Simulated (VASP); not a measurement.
## Pt: vibrations by perturbation theory with LDA

Crystal: Pt.

```xyz
4
Lattice="2.7083 0.0000 0.0000 -1.3541 2.3455 0.0000 0.0000 0.0000 9.3530" Properties=species:S:1:pos:R:3 pbc="T T T"
Pt    1.3541    0.7818    3.5074
Pt    1.3541    0.7818    8.1839
Pt    0.0000    1.5636    1.1691
Pt    0.0000    1.5636    5.8456
```

This isn't the form of Pt at room conditions, which is fcc.

- Program: VASP 6.6.1
- Task: vibrations by perturbation theory
- Functional: LDA
- Potentials or basis: VASP PAW LDA potentials, release 64 (Pt)
- Cutoff: 520 eV
- k mesh: 18 × 18 × 6
- Occupations: gaussian, width 0.15 eV
- Spin: no spin polarisation
- Dipole correction: no
- Further INCAR settings: ALGO = Fast; EDIFF = 1e-08; IBRION = 8; NSW = 1

| Quantity | Value |
| --- | --- |
| Highest phonon frequency at Γ | 186 cm⁻¹ |

Phonon frequencies in cm⁻¹ (negative: imaginary):
```
              q point                            frequencies
(0.000, 0.000, 0.000)  -12 -12 0 0 0 14 14 14 14 134 134 186
```

It took 5.9 min on 4 MPI ranks on Intel(R) Xeon(R) Platinum 8559C (Emerald Rapids), with other jobs on the host, peak memory 1.6 GiB a rank.

Caveat: some modes are imaginary.

A closer look at the VASP input:

There is a warning in the output of the VASP run above:

```
Your highest band is occupied at some k-points! Unless you are
performing a calculation for an insulator or semiconductor, without
unoccupied bands, you have included TOO FEW BANDS!! Please increase
the parameter NBANDS in file INCAR to ensure that the highest band
is unoccupied at all k-points. It is always recommended to include
a few unoccupied bands to accelerate the convergence of
molecular-dynamics runs (even for insulators or semiconductors),
since the presence of unoccupied bands improves wavefunction
prediction and helps to suppress 'band-crossings'.
```

With 24 bands the highest one wasn't always empty. A run without an empty band can't tell whether further states should be occupied, and if they should, its results are off.

The run was repeated with this line in the INCAR, and nothing else changed:

```
NBANDS = 34
```

The warning no longer appears.

|  | first run | second run |
| --- | --- | --- |
| highest mode of the calculated cell (cm⁻¹) | 186 | 186 |

Here the values hardly move, which could only be known by checking.

Both runs used VASP 6.6.1, the later one in a build with local bug fixes. The second took 21 min on one core of an Intel Xeon 6975P-C, on a shared host.

The run was launched with:

```sh
cat potpaw_LDA.64/Pt/POTCAR > POTCAR
mpirun -np 4 vasp_std > vasp.out
```
